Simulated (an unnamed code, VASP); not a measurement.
# ZrS2: VASP beside the unnamed code, part 3 of 3

Aim: how closely do two programs agree when they are given the same cell, functional and k mesh? The cell is taken from a series of VASP runs on this material, whose earlier steps may have relaxed, scaled or displaced it; both programs get it as it stands.

VASP 6.6.1 and the unnamed code.

So far: Starting point; the unnamed code: zone-centre phonons, LDA; VASP: zone-centre phonons, LDA.

**3. VASP: zone-centre phonons, LDA (continued)**

Level of this step: LDA; plane waves and PAW (Zr_sv, S) (VASP).

Numbers of over 12 decimals in the logs are rounded to 6 here.

OUTCAR, selected parts (step 3):

```text
ion  position               nearest neighbor table
   1  0.000  0.000  0.000-   2 2.53   3 2.53   3 2.53   2 2.53   2 2.53   3 2.53
   2  0.667  0.333  0.742-   1 2.53   1 2.53   1 2.53
   3  0.333  0.667  0.258-   1 2.53   1 2.53   1 2.53

  LATTYP: Found a hexagonal cell.
 ALAT       =     3.5966048044
 C/A-ratio  =     1.5676188752

 Subroutine GETGRP returns: Found 12 space group operations
 (whereof 12 operations were pure point group operations)

The static configuration has the point symmetry D_3d.

 Found     28 irreducible k-points:

   k-points           NKPTS =     28   k-points in BZ     NKDIM =     28   number of bands    NBANDS=     18

   dimension x,y,z NGX =    24 NGY =   24 NGZ =   40
   dimension x,y,z NGXF=    48 NGYF=   48 NGZF=   80

   ENCUT  =  400.0 eV  29.40 Ry    5.42 a.u.   5.87  5.87  9.19*2*pi/ulx,y,z

   NELECT =      24.0000    total number of electrons

 k-points in reciprocal lattice and weights: Automatic mesh
   0.00000000  0.00000000  0.00000000       0.005
   0.14285714  0.00000000  0.00000000       0.031
   0.28571429  0.00000000  0.00000000       0.031
   0.42857143  0.00000000  0.00000000       0.031
   0.14285714  0.14285714  0.00000000       0.031
   0.28571429  0.14285714  0.00000000       0.061
   0.42857143  0.14285714  0.00000000       0.031
   0.28571429  0.28571429  0.00000000       0.031
   0.00000000  0.00000000  0.25000000       0.010
[...]
0.42857143  0.14285714  0.50000000       0.031
   0.28571429  0.28571429  0.50000000       0.031

 average (electrostatic) potential at core
       1 -78.0709       2 -85.6626       3 -85.6626

  Total        0.0012585      0.0012585     -0.0053103     -0.0000000      0.0000000      0.0000000
  in kB        0.0319227      0.0319227     -0.1347034     -0.0000000      0.0000000      0.0000000
  external PRESSURE =      -0.0236193 kB  Pullay stress =       0.0000000 kB

  energy-cutoff  :      400.00
  volume of cell :       63.16
      direct lattice vectors                 reciprocal lattice vectors
     3.596604804  0.000000000  0.000000000     0.278040000  0.160526469  0.000000000
    -1.798302402  3.114751128  0.000000000     0.000000000  0.321052938  0.000000000
     0.000000000  0.000000000  5.638105578     0.000000000  0.000000000  0.177364540

 POSITION                                       TOTAL-FORCE (eV/Angst)
 -----------------------------------------------------------------------------------
      0.00000      0.00000      0.00000         0.000000      0.000000      0.000000
      1.79830      1.03825      4.18580         0.000000      0.000000      0.005988
     -0.00000      2.07650      1.45230        -0.000000      0.000000     -0.005988
 -----------------------------------------------------------------------------------
    total drift:                                0.000000      0.000000     -0.000000

 MACROSCOPIC STATIC DIELECTRIC TENSOR (including local field effects in DFT)
 ------------------------------------------------------
          15.346941    -0.000000     0.000000
          -0.000000    15.346941    -0.000000
          -0.000000    -0.000000     7.698448
 ------------------------------------------------------

 PIEZOELECTRIC TENSOR (including local field effects)  for field in x, y, z        (C/m^2)
          XX          YY          ZZ          XY          YZ          ZX
  --------------------------------------------------------------------------------
  x     0.00000     0.00000     0.00000     0.00000     0.00000     0.00000
  y     0.00000     0.00000     0.00000     0.00000     0.00000     0.00000
  z     0.00000     0.00000     0.00000     0.00000     0.00000     0.00000

 BORN EFFECTIVE CHARGES (including local field effects) (in |e|, cummulative output)
 ---------------------------------------------------------------------------------
 ion    1
    1     7.67794     0.00000     0.00000
    2     0.00000     7.67794     0.00000
    3     0.00000    -0.00000     2.29633
 ion    2
    1    -3.83897     0.00000     0.00000
    2     0.00000    -3.83897    -0.00000
    3     0.00000     0.00000    -1.14817
 ion    3
    1    -3.83897     0.00000     0.00000
    2     0.00000    -3.83897    -0.00000
    3     0.00000     0.00000    -1.14817

 Eigenvectors and eigenvalues of the dynamical matrix
 ----------------------------------------------------

   1 f  =    9.791811 THz    61.523760 2PiTHz  326.619642 cm-1    40.495656 meV
             X         Y         Z           dx          dy          dz
      0.000000  0.000000  0.000000    -0.000000    0.000000   -0.642604
      1.798302  1.038250  4.185801    -0.000000    0.000000    0.541784
     -0.000000  2.076501  1.452304     0.000000   -0.000000    0.541784

   2 f  =    9.640592 THz    60.573625 2PiTHz  321.575530 cm-1    39.870266 meV
             X         Y         Z           dx          dy          dz
      0.000000  0.000000  0.000000    -0.000000    0.000000    0.000000
      1.798302  1.038250  4.185801    -0.000000    0.000000    0.707107
     -0.000000  2.076501  1.452304     0.000000   -0.000000   -0.707107

   3 f  =    7.651818 THz    48.077787 2PiTHz  255.237158 cm-1    31.645360 meV
             X         Y         Z           dx          dy          dz
      0.000000  0.000000  0.000000    -0.000000    0.000000    0.000000
      1.798302  1.038250  4.185801    -0.707107   -0.000006   -0.000000
     -0.000000  2.076501  1.452304     0.707107    0.000006    0.000000

   4 f  =    7.651818 THz    48.077787 2PiTHz  255.237158 cm-1    31.645360 meV
             X         Y         Z           dx          dy          dz
      0.000000  0.000000  0.000000    -0.000000    0.000000   -0.000000
      1.798302  1.038250  4.185801     0.000006   -0.707107    0.000000
     -0.000000  2.076501  1.452304    -0.000006    0.707107   -0.000000

   5 f  =    4.808646 THz    30.213614 2PiTHz  160.399167 cm-1    19.886953 meV
             X         Y         Z           dx          dy          dz
      0.000000  0.000000  0.000000    -0.648915   -0.000005    0.000000
      1.798302  1.038250  4.185801     0.538010    0.000004   -0.000000
     -0.000000  2.076501  1.452304     0.538010    0.000004    0.000000

   6 f  =    4.808646 THz    30.213614 2PiTHz  160.399167 cm-1    19.886953 meV
             X         Y         Z           dx          dy          dz
      0.000000  0.000000  0.000000     0.000005   -0.648915   -0.000000
      1.798302  1.038250  4.185801    -0.000004    0.538010    0.000000
     -0.000000  2.076501  1.452304    -0.000004    0.538010   -0.000000

   7 f/i=    0.001326 THz     0.008333 2PiTHz    0.044238 cm-1     0.005485 meV
             X         Y         Z           dx          dy          dz
      0.000000  0.000000  0.000000    -0.000000    0.000000   -0.766198
      1.798302  1.038250  4.185801    -0.000000    0.000000   -0.454390
     -0.000000  2.076501  1.452304    -0.000000    0.000000   -0.454390

   8 f/i=    0.040399 THz     0.253831 2PiTHz    1.347549 cm-1     0.167075 meV
             X         Y         Z           dx          dy          dz
      0.000000  0.000000  0.000000    -0.046374   -0.759446   -0.000000
      1.798302  1.038250  4.185801    -0.027967   -0.457999   -0.000000
     -0.000000  2.076501  1.452304    -0.027967   -0.457999   -0.000000

   9 f/i=    0.040399 THz     0.253831 2PiTHz    1.347549 cm-1     0.167075 meV
             X         Y         Z           dx          dy          dz
      0.000000  0.000000  0.000000     0.759446   -0.046374   -0.000000
      1.798302  1.038250  4.185801     0.457999   -0.027967   -0.000000
     -0.000000  2.076501  1.452304     0.457999   -0.027967   -0.000000

 MACROSCOPIC STATIC DIELECTRIC TENSOR IONIC CONTRIBUTION
 ------------------------------------------------------
          46.993119    -0.000000     0.000000
          -0.000000    46.993119    -0.000000
           0.000000    -0.000000     1.022456
 ------------------------------------------------------

 ELASTIC MODULI CONTR FROM IONIC RELAXATION (kBar)
 Direction    XX          YY          ZZ          XY          YZ          ZX
 --------------------------------------------------------------------------------
 XX        -541.7654   -328.6498   -657.7380     -0.0000    295.9255      0.0000
 YY        -328.6498   -541.7654   -657.7380      0.0000   -295.9255     -0.0000
 ZZ        -657.7380   -657.7380   -994.0527     -0.0000     -0.0000      0.0000
 XY          -0.0000      0.0000     -0.0000   -106.5578      0.0000    264.8080
 YZ         295.9255   -295.9255     -0.0000      0.0000   -821.8256     -0.0000
 ZX           0.0000     -0.0000      0.0000    264.8080     -0.0000   -658.0774
 --------------------------------------------------------------------------------

 PIEZOELECTRIC TENSOR IONIC CONTR  for field in x, y, z        (C/m^2)
          XX          YY          ZZ          XY          YZ          ZX
  --------------------------------------------------------------------------------
  x    -0.00000     0.00000     0.00000    -0.00000     0.00000     0.00000
  y     0.00000    -0.00000     0.00000     0.00000    -0.00000    -0.00000
  z     0.00000     0.00000     0.00000    -0.00000     0.00000     0.00000
```

The gap is read on the k-mesh alone, so it is an upper bound where the band edges lie off the mesh. Energies printed during the response cycles are not total energies of the cell. The dielectric response converges more slowly with the mesh than energies do, so tensor and charges may still move on a finer one.

**4. Differences**

Known differences besides the potentials themselves: the two LDA forms differ slightly; the cutoff is 420 eV in the unnamed code and 400 eV in VASP; VASP's log shows a relativistic correction to its local exchange, the unnamed code's none. Total energies have different zeros and are not compared.

Compared:

```
                                     quantity  unnamed  VASP  difference
                                        ε∞ xx   13.19  15.35    -14.07 %
                                        ε∞ yy   13.19  15.35    -14.07 %
                                        ε∞ zz    7.59   7.70     -1.40 %
Born charge of Zr1 (mean of the diagonal) (e)    5.44   5.88       -0.45
 Born charge of S2 (mean of the diagonal) (e)   -2.72  -2.94       +0.22
                   optical mode 1 to 2 (cm⁻¹)   158.0  160.4     -1.49 %
                   optical mode 3 to 4 (cm⁻¹)   254.6  255.2     -0.25 %
                        optical mode 5 (cm⁻¹)   321.2  321.6     -0.13 %
                        optical mode 6 (cm⁻¹)   325.7  326.6     -0.28 %
```

Modes are paired by rising frequency and degeneracy, not by their patterns, so a pair may still set unlike modes beside each other.

**5. Other set-ups**

Further runs change the set-up of one program: the unnamed code's method, potentials or start, or VASP's data sets, cutoff or form of LDA. The table gives the unnamed code less VASP for each quantity, since a change that brings one quantity closer may part another.

```
                                       run  ε∞ xx (%)  ε∞ yy (%)  ε∞ zz (%)  optical mode 1 to 2 (%)  optical mode 3 to 4 (%)  optical mode 5 (%)
                                  as above        -14        -14       -1.4                     -1.5                    -0.25               -0.13
                      cores kept as stored        -14        -14       -1.1                     -1.0                   -0.093              -0.048
  unnamed's larger PAW set (cutoff 580 eV)        -14        -14       -1.5                     -1.3                    -0.21               -0.11
norm-conserving potentials (cutoff 952 eV)        -14        -14       -1.7                     -1.2                   -0.058              -0.067
```

Wall times of the further runs, in the table's order: the unnamed code 53 s, the unnamed code 79 s and the unnamed code 87 s, on 4 threads of Arm Neoverse V1, shared host.

**6. Results**

```yaml
difference_in_eps_infinity_xx_zone_centre_phonons_lda: -14 %
```

In words: The difference in ε∞ xx is -14 % (zone-centre phonons, LDA), beyond the 5 % picked in this series as the mark of a large difference. Zone-centre phonons, LDA, cores kept as stored: the difference in optical mode 1 to 2 goes from -1.5 to -1.0 %; the difference in optical mode 3 to 4 goes from -0.25 to -0.093 %; the difference in optical mode 5 goes from -0.13 to -0.048 %. Zone-centre phonons, LDA, norm-conserving potentials (cutoff 952 eV): the difference in optical mode 3 to 4 goes from -0.25 to -0.058 %; the difference in optical mode 5 goes from -0.13 to -0.067 %. Such differences can come from data sets, numerical settings and the points named under the comparisons, not from the functional's error against experiment.

**A fault in the set-up: too coarse a k mesh for the dielectric tensor**

The dielectric tensor of VASP's phonon run of ZrS2 at LDA comes from a 7×7×4 mesh. It converges far more slowly with the k mesh than the energy does, because the transitions with the least energy weigh most and often lie in a small part of the zone. VASP doesn't warn of that, so only denser meshes can show it.

The rerun has a denser mesh (without the modes, to save time). It turns LASPH on too, which matters little in the LDA. Changes to INCAR:

```diff
-IBRION = 8
+LASPH = .TRUE.
```

KPOINTS:

```
Automatic mesh
0
Gamma
21 21 12
0 0 0
```

VASP rounds the bands to 24 for these ranks. The runs side by side:

| run | k mesh | ε∞ xx | ε∞ zz |
| --- | --- | --- | --- |
| first run | 7×7×4 | 15.347 | 7.698 |
| the same again | 7×7×4 | 15.347 | 7.698 |
| test | 11×11×6 | 13.549 | 7.595 |
| test | 14×14×8 | 13.301 | 7.584 |
| rerun | 21×21×12 | 13.227 | 7.581 |

The last two rows agree within 0.074 in ε∞, so these results are converged in this setting to about that. The first run was on 2 MPI ranks of Intel Xeon Platinum 8488C (Sapphire Rapids), shared host. The new runs used another build of VASP 6.6.1, on 16 MPI ranks of AMD EPYC (Zen 4) in a virtual machine, shared host.

ε∞ xx goes from 15.347 to 13.227 (-13.8 %). These values supersede the first ones. Other numbers and conclusions above still rest on the first settings, and may be off too.

Beside the unnamed code, whose run is unchanged and keeps its own mesh (differences are the unnamed code less VASP):

| quantity | unnamed code | VASP, first | VASP, rerun | difference, first | difference, rerun |
| --- | --- | --- | --- | --- | --- |
| ε∞ xx, the unnamed code on PAW | 13.188 | 15.347 | 13.227 | -2.159 | -0.039 |
| ε∞ zz, the unnamed code on PAW | 7.591 | 7.698 | 7.581 | -0.108 | +0.010 |
| mean Born charge of the first Zr (e), the unnamed code on PAW | 5.438 | 5.884 | 5.455 | -0.447 | -0.017 |
| mean Born charge of the first S (e), the unnamed code on PAW | -2.719 | -2.942 | -2.727 | +0.223 | +0.009 |
| mean Born charge of the first Zr (e), the unnamed code on PAW accurate | 5.437 | 5.884 | 5.455 | -0.447 | -0.018 |
| mean Born charge of the first S (e), the unnamed code on PAW accurate | -2.718 | -2.942 | -2.727 | +0.224 | +0.009 |
| mean Born charge of the first Zr (e), the unnamed code on NC | 5.442 | 5.884 | 5.455 | -0.442 | -0.013 |
| mean Born charge of the first S (e), the unnamed code on NC | -2.721 | -2.942 | -2.727 | +0.221 | +0.006 |

The rerun lies closer to the unnamed code in every row, so VASP's set-up was at least part of the first difference there.

[Lines on the potential files, build, host, timing and source positions are cut from VASP's logs without a mark.]

[Logs are printed without paths, hosts, clocks, repeated set-up lines and the standing remarks that a program may print on its own settings, such as how far it seeks lower states.]

[Hosts, paths, dates, database ids (printed as entryN), source tags and the programs' standing remarks are cut or masked in the printed files.]
